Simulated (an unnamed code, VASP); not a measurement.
# SnO2 in two plane-wave programs, part 3 of 3

Aim: how closely do two programs agree when they are given the same cell, functional and k mesh? The cell is taken from a series of runs on this material, whose earlier steps may have relaxed, scaled, displaced or heated it; both programs get it as it stands.

VASP 6.6.1 and the unnamed code.

So far: VASP: zone-centre phonons, PBE, pair 1; the unnamed code: zone-centre phonons, PBE, pair 1; Differences; the unnamed code: zone-centre phonons, PBE, pair 2; VASP: zone-centre phonons, PBE, pair 2; Side by side.

## 8. VASP: zone-centre phonons, PBE, pair 3

Level of this step: PBE; plane waves and PAW (Sn_d, O) (VASP).

Second derivatives magnify differences that forces hide, and they need a tight electronic threshold.

Input file INCAR:

```
SYSTEM = SnO2
PREC = Accurate
ENCUT = 600
EDIFF = 1E-08
NELM = 120
ISMEAR = 0
SIGMA = 0.01
LREAL = .FALSE.
ALGO = Normal
GGA = PE
NBANDS = 19
LORBIT = 11
LWAVE = .FALSE.
LCHARG = .FALSE.
ISIF = 2
LDIPOL = .TRUE.
IDIPOL = 3
DIPOL = 0.5 0.5 0.353
LVHAR = .TRUE.
IBRION = 8
LASPH = .TRUE.
GGA_COMPAT = .FALSE.
EFERMI = MIDGAP
NELMDL = -8
KPAR = 2
```

Input file POSCAR:

```
SnO2
1.0
    3.3240953216      0.0000000000      0.0000000000
   -1.6620476608      2.8787509931      0.0000000000
    0.0000000000      0.0000000000     28.3080000000
Sn O
1 2
Direct
    0.0000000000      0.0000000000      0.3532570298
    0.3333333333      0.6666666667      0.3874750223
    0.6666666667      0.3333333333      0.3190390373
```

Input file KPOINTS:

```
Automatic mesh
0
Gamma
9 9 1
0 0 0
```

Potentials, in the order of the species: Sn_d and O (PBE family, release 64).

On the command line:

```bash
mpirun -np 2 vasp_std
```

Numbers of over 12 decimals in the logs are rounded to 6 here.

Log:

```text
[... set-up lines as in an earlier step ...]
 entering main loop
       N       E                     dE             d eps       ncg     rms          rms(c)
DAV:   1     0.246331119027E+03    0.24633E+03   -0.12089E+04   520   0.121E+03
DAV:   2     0.210185042624E+02   -0.22531E+03   -0.21656E+03   609   0.271E+02
DAV:   3    -0.201293096555E+02   -0.41148E+02   -0.41030E+02   576   0.135E+02
DAV:   4    -0.211831350666E+02   -0.10538E+01   -0.10530E+01   602   0.263E+01
[...]
DAV:  25    -0.181197455547E+02   -0.27431E-06   -0.31518E-09   461   0.322E-04    0.405E-05
DAV:  26    -0.181197455651E+02   -0.10403E-07    0.80315E-12   564   0.961E-05    0.919E-06
DAV:  27    -0.181197455751E+02   -0.99335E-08    0.77032E-11   388   0.608E-05
   1 F= -.18119746E+02 E0= -.18119746E+02  d E =0.000000E+00
 Linear response reoptimize wavefunctions to high precision
DAV:   1    -0.181197455797E+02   -0.46780E-08    0.11299E-10   456   0.452E-05
DAV:   2    -0.181197455797E+02    0.30923E-10    0.12656E-10   448   0.156E-05
 Linear response DOF=           4
 Linear response progress:
[...]
RMM:  12    -0.359388388029E+00   -0.36207E-07   -0.24440E-09  3327   0.530E-05    0.358E-06
RMM:  13    -0.359388370755E+00    0.17273E-07    0.66872E-09  3347   0.306E-05    0.700E-07
RMM:  14    -0.359388378050E+00   -0.72944E-08   -0.20983E-09  3010   0.213E-05    0.280E-07
 first order change of Fermi-energy  -0.10920E-03
 force on displaced ion       2 direction 1 :  -8.198  -0.000   0.000
 Linear response progress:
  Degree of freedom:   4/  4
       N       E                     dE             d eps       ncg     rms          rms(c)
RMM:   1    -0.404959564782E+00   -0.40496E+00    0.20045E-01  1017   0.407E+00
RMM:   2    -0.385745981398E+00    0.19214E-01   -0.18194E-02   888   0.100E+00    0.247E-01
RMM:   3    -0.386393222238E+00   -0.64724E-03   -0.64596E-03   860   0.440E-01    0.152E-01
RMM:   4    -0.386316093742E+00    0.77128E-04   -0.81268E-04   858   0.185E-01    0.537E-02
[...]
RMM:  22    -0.387149108729E+00   -0.23372E-07    0.61009E-10   905   0.297E-05    0.335E-07
RMM:  23    -0.387149133834E+00   -0.25105E-07    0.18095E-08   913   0.291E-05    0.230E-07
RMM:  24    -0.387149137903E+00   -0.40688E-08   -0.13222E-09   834   0.271E-05    0.678E-08
 first order change of Fermi-energy  -0.14903E+01
 force on displaced ion       2 direction 3 :   0.000  -0.000 -12.489
 Linear response finished
```

OUTCAR, selected parts (step 8):

```text
  Total       -2.4236047     -2.4236047      0.0033022      0.0000000     -0.0000000      0.0000000
  in kB      -14.3346009    -14.3346009      0.0195309      0.0000000     -0.0000000      0.0000000
  external PRESSURE =      -9.5498903 kB  Pullay stress =       0.0000000 kB

 POSITION                                       TOTAL-FORCE (eV/Angst)
 -----------------------------------------------------------------------------------
      0.00000      0.00000     10.00000         0.000000      0.000000      0.000000
     -0.00000      1.91917     10.96864        -0.000000      0.000000      0.044909
      1.66205      0.95958      9.03136         0.000000     -0.000000     -0.044909
 -----------------------------------------------------------------------------------
    total drift:                                0.000000      0.000000      0.000059

[... 2 further parts left out ...]
```

## 9. The unnamed code: zone-centre phonons, PBE, pair 3

The same cell, functional and mesh now go to the unnamed code, which takes its cutoff from its data sets.

The cell is taken from a series of runs on this material, whose earlier steps may have relaxed, scaled, displaced or heated it; both programs get it as it stands.

Input file input.yaml:

```yaml
crystal:
  lattice:
    - [3.3240953216, 0.0, 0.0]
    - [-1.6620476608, 2.8787509931, 0.0]
    - [0.0, 0.0, 28.308]
  atoms:
    - { symbol: Sn, position: [0.0, 0.0, 0.3532570298] }
    - { symbol: O, position: [0.3333333333, 0.6666666667, 0.3874750223] }
    - { symbol: O, position: [0.6666666667, 0.3333333333, 0.3190390373] }
  periodic: [true, true, false]
kpoints:
  mp_grid: { grid: [9, 9, 1] }
hamiltonian:
  xc: pbe
  pseudopotentials: { kind: paw, paw: { folder: soft_1 } }
scf:
  occupations: { method: fixed }
output:
  eigenvalues: true
phonons:
  method: dfpt
```

On the command line:

```bash
dft run input.yaml --threads 4 --pin off --max-ram 16384MiB --backend cpu --events-out ev --progress --plain --runs-dir out
```

Log:

```text
[...]
Crystal: 3 atoms, lattice volume = 270.886 Å³
Basis set: ecut = 420 eV, 5399 PW (Γ), exchange–correlation on 48×48×384 points (8 copies of the dense FFT grid, shifted against one another)
Bands: 17, of which v1, the nominal top of the filled ones, is band 13 counted from 1 (12 counted from 0)
Symmetry: 12 space group operations
[...]
k-point 2: bands = [... 9 lower, -10.2040, -9.2137, -8.5928, -8.1810, -4.2924, -1.6253, 0.2365, 0.7306]
  k-point 24: bands = [... 9 lower, -10.8408, -9.6106, -8.5103, -8.0403, -2.9654, -0.1788, 0.7021, 2.4010]
[...]
ASR residual: 3.888e-4 → 0.000e0 eV/Å²; symmetrization residual: 1.668e-5 eV/Å²
[...]
ASR residual per site (eV/Å²): 3.89e-4 7.13e-5 6.76e-5
  Γ frequencies (cm⁻¹): 0.00 0.00 0.00 345.87 345.87 422.11 422.11 446.97 484.44
[...]
[key lines of the parts left out:]
SCF converged after 10 iterations
Free energy (F): -7158.536349 eV
Fermi energy:    -8.040251 eV
```

It took 19 s on 4 threads of Arm Neoverse V2, shared host; peak memory 0.83 GiB.

## 10. Differences

Both answers:

```tsv
quantity	unnamed code	VASP	difference
frequency 1 of the sorted lists (cm⁻¹)	0.0	-40.2	+40.2
```

That frequency is where the two lists differ most. Here are all the zone-centre modes by rising frequency (cm⁻¹; imaginary ones negative). Three are rigid translations and should lie at zero:

```tsv
program	modes
unnamed code	0.0, 0.0, 0.0, 345.9, 345.9, 422.1, 422.1, 447.0, 484.4
VASP	-40.2, 0.0, 0.0, 351.7, 351.7, 425.7, 425.7, 449.2, 512.8
```

Not compared: the zone-centre modes one by one (VASP has an acoustic mode far from zero). Where the cell holds vacuum, a pressure given here is an average over it and none of the material.

## 11. What came out

```
difference in frequency 1 of the sorted lists (zone-centre phonons, PBE, pair 1) : 41 cm⁻¹
difference in frequency 1 of the sorted lists (zone-centre phonons, PBE, pair 2) : 41 cm⁻¹
difference in frequency 1 of the sorted lists (zone-centre phonons, PBE, pair 3) : 40 cm⁻¹
```

In words: The difference in frequency 1 of the sorted lists is 41 cm⁻¹ (zone-centre phonons, PBE, pair 1). What causes the difference of the zone-centre phonons, PBE, pair 1 pair stays open here. What causes the difference of the zone-centre phonons, PBE, pair 2 pair stays open here. What causes the difference of the zone-centre phonons, PBE, pair 3 pair stays open here. 1 further pair of this series is not shown here. Such differences can come from data sets, numerical settings and the points named under the comparisons, not from the functional's error against experiment.

## Correction: the dipole correction in a response run

Steps 2 and 6, named below, aren't in this part.

The input of VASP's phonon run in step 2 combines linear response (IBRION = 8) with the dipole correction (LDIPOL). VASP doesn't warn of that, but in this version the combination can spoil the modes that move atoms along the normal. The modes show it: a free slab can be moved in any direction at no cost, so three of them must be zero, yet only two lie within 10 cm⁻¹ of zero.

The rerun leaves the dipole correction out. Changes to INCAR:

```diff
-LDIPOL = .TRUE.
-IDIPOL = 3
-DIPOL = 0.5 0.5 0.353
-LVHAR = .TRUE.
-KPAR = 2
+KPAR = 8
```

KPAR shares the k points among the ranks. The runs of the test:

| run | LDIPOL |
| --- | --- |
| first run | on |
| rerun | off |
| finite displacements | on |

The modes in cm⁻¹, with imaginary ones negative and each column sorted, so that a row need not be the same vibration throughout:

| no. | first run | rerun | finite displacements |
| --- | --- | --- | --- |
| 1 | -40.5 | -0.2 | -0.1 |
| 2 | -0.1 | -0.1 | 0.0 |
| 3 | 0.0 | 0.0 | 0.0 |
| 4 | 323.4 | 323.3 | 323.5 |
| 5 | 384.1 | 381.9 | 382.5 |
| 6 | 412.7 | 412.7 | 412.9 |
| 7 | 432.9 | 432.5 | 432.7 |
| 8 | 461.2 | 459.9 | 459.8 |
| 9 | 526.3 | 497.1 | 501.0 |

Finite displacements (IBRION = 6) are an independent check, and do work with the dipole correction. Row by row, the rerun and that check differ by at most 4.0 cm⁻¹. Differences are taken before rounding. The first run was on 2 MPI ranks of Intel Xeon Platinum 8488C (Sapphire Rapids), shared host. The new runs used another build of VASP 6.6.1, on 8 MPI ranks of AMD EPYC (Zen 4) in a virtual machine, shared host.

Other runs of this study shared this setting, and were rerun too (modes are numbered from the lowest):

| run | quantity | first | rerun |
| --- | --- | --- | --- |
| PBE phonon run, first cell vector 3.227 Å (step 6) | mode 1 (cm⁻¹) | -40.7 | -0.4 |
|  | mode 9 (cm⁻¹) | 524.6 | 494.5 |
| PBE phonon run, first cell vector 3.324 Å (step 8) | mode 1 (cm⁻¹) | -40.2 | -0.4 |
|  | mode 9 (cm⁻¹) | 512.8 | 482.0 |

Row by row, the first run and the rerun differ most at no. 1 (-40.5 against -0.2 cm⁻¹) and no. 9 (526.3 against 497.1 cm⁻¹). These values supersede the first ones. Other numbers and conclusions above still rest on the first settings, and may be off too.

[Lines on the potential files, build, host, timing and source positions are cut from VASP's logs without a mark.]

[Logs are printed without paths, hosts, clocks, repeated set-up lines and the standing remarks that a program may print on its own settings, such as how far it seeks lower states.]

[Hosts, paths, dates, database ids (printed as entryN), source tags and the programs' standing remarks are cut or masked in the printed files.]

[VASP runs that did not converge can be left out without a line of their own.]
